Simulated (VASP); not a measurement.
Runs of VASP 6.6.1 on MgO. The structure is that of space group Fm-3m (No. 225), or close to it. The cells are those of the table. 

```csv
task,level,potentials or basis,cell,k mesh,cutoff (eV),smearing,second run,GW scheme,GW iterations,cutoff of the response function,frequency points,gap on the mesh (eV),pressure (GPa),relaxed volume (Å³/atom)
single point,LDA,"VASP PAW LDA potentials, release 64 (Mg, O)","a = 2.941 Å, angles 60.0°, 2 atoms",10 × 10 × 10,520,fermi-dirac 0.02 eV,-,-,-,-,-,(b),-1.7,-
single point,r2SCAN,"VASP PAW PBE potentials, release 64 (Mg_sv, O)","a = 2.973 Å, angles 60.0°, 2 atoms",10 × 10 × 10,660,fermi-dirac 0.02 eV,valence_matched,-,-,-,-,5.71,-0.2,-
relaxation of cell and atoms,PBE,"VASP PAW PBE potentials, release 64 (Mg, O)","relaxed from a = 2.842 Å, angles 60.0°, 2 atoms",10 × 10 × 10,600,fermi-dirac 0.02 eV,-,-,-,-,-,4.50,0.1,9.57
relaxation of cell and atoms,PBEsol,"VASP PAW PBE potentials, release 64 (Mg, O)","relaxed from a = 3.008 Å, angles 60.0°, 2 atoms",10 × 10 × 10,600,fermi-dirac 0.02 eV,-,-,-,-,-,4.67,0.0,9.31
single point,PBE,"VASP PAW PBE potentials, release 64 (Mg, O)","a = 3.008 Å, angles 60.0°, 2 atoms",10 × 10 × 10,520,fermi-dirac 0.02 eV,-,-,-,-,-,4.45,-0.7,-
single point,LDA,"VASP PAW LDA potentials, release 64 (Mg, O)","a = 2.973 Å, angles 60.0°, 2 atoms",10 × 10 × 10,520,gaussian 0.01 eV,-,-,-,-,-,4.71,-6.9,-
relaxation of cell and atoms,r2SCAN,"VASP PAW PBE potentials, release 64 (Mg, O)","relaxed from a = 3.008 Å, angles 60.0°, 2 atoms",10 × 10 × 10,600,fermi-dirac 0.02 eV,-,-,-,-,-,5.75,0.0,9.21
single point,LDA,"VASP PAW LDA potentials, release 64 (Mg_sv, O)","a = 2.973 Å, angles 60.0°, 2 atoms",10 × 10 × 10,600,gaussian 0.01 eV,valence_matched,-,-,-,-,4.73,(c),-
relaxation of cell and atoms,LDA,"VASP PAW LDA potentials, release 64 (Mg, O)","relaxed from a = 3.008 Å, angles 60.0°, 2 atoms",10 × 10 × 10,600,fermi-dirac 0.02 eV,-,-,-,-,-,(d),0.0,8.89
single point,PBE,"VASP PAW PBE potentials, release 64 (Mg, O)","a = 2.973 Å, angles 60.0°, 2 atoms",10 × 10 × 10,520,fermi-dirac 0.02 eV,-,-,-,-,-,4.78,(a),-
single point,LDA,"VASP PAW LDA potentials, release 64 (Mg_sv, O)","a = 2.941 Å, angles 60.0°, 2 atoms",10 × 10 × 10,600,fermi-dirac 0.02 eV,valence_matched,-,-,-,-,5.06,0.4,-
```

Alike in all rows: no spin polarisation.

Task: Fill in the values left out.

Result: (a) 4.9; (b) 5.03; (c) -4.9; (d) 5.16.

Caveats: the PAW data sets were made with another functional, which shifts forces and pressure a little (some runs); the cutoff is under 1.25 times the usual one of these potentials, so pressure, stress and relaxed cells hold a basis-set (Pulay) error (some runs); the volume moved by over 15 % at a fixed basis, so the end points are rough (some runs).

The runs don't all hold the same shells in valence.

Checking the settings:

A setting needs another look in some of the VASP runs behind these results. With these potentials the plane-wave cutoff is too low for an accurate stress. An incomplete basis shows most in the stress, where it acts as a false pressure (Pulay stress), and so also in a relaxed cell. The usual choice for stresses is about 1.3 times the largest ENMAX.

The runs in the next table were repeated with the change shown and all else as before. No other runs are compared here.

| run | change | quantity | first run | second run |
| --- | --- | --- | --- | --- |
| MgO, LDA, 10×10×10 mesh, Mg_sv, input cell of 9.29 Å³ per atom | ENCUT 600 → 650 | pressure (GPa) | -4.94 | -5.32 |
| MgO, LDA, 10×10×10 mesh, Mg_sv, input cell of 8.99 Å³ per atom | ENCUT 600 → 650 | gap on the k mesh (eV) | 5.06 | 5.06 |

As far as this setting goes, the second runs' values are the better ones. The other settings and the input cells are as before, and weren't tested. What the text above works out from the first values needs another look.

All runs used VASP 6.6.1, the later ones in a build with local bug fixes that don't change this comparison. The second runs took 6 s to 7.7 s each on one core of an Intel Xeon, on a shared host.

Launch command of the runs: `mpirun -np 1 vasp_std > vasp.out`
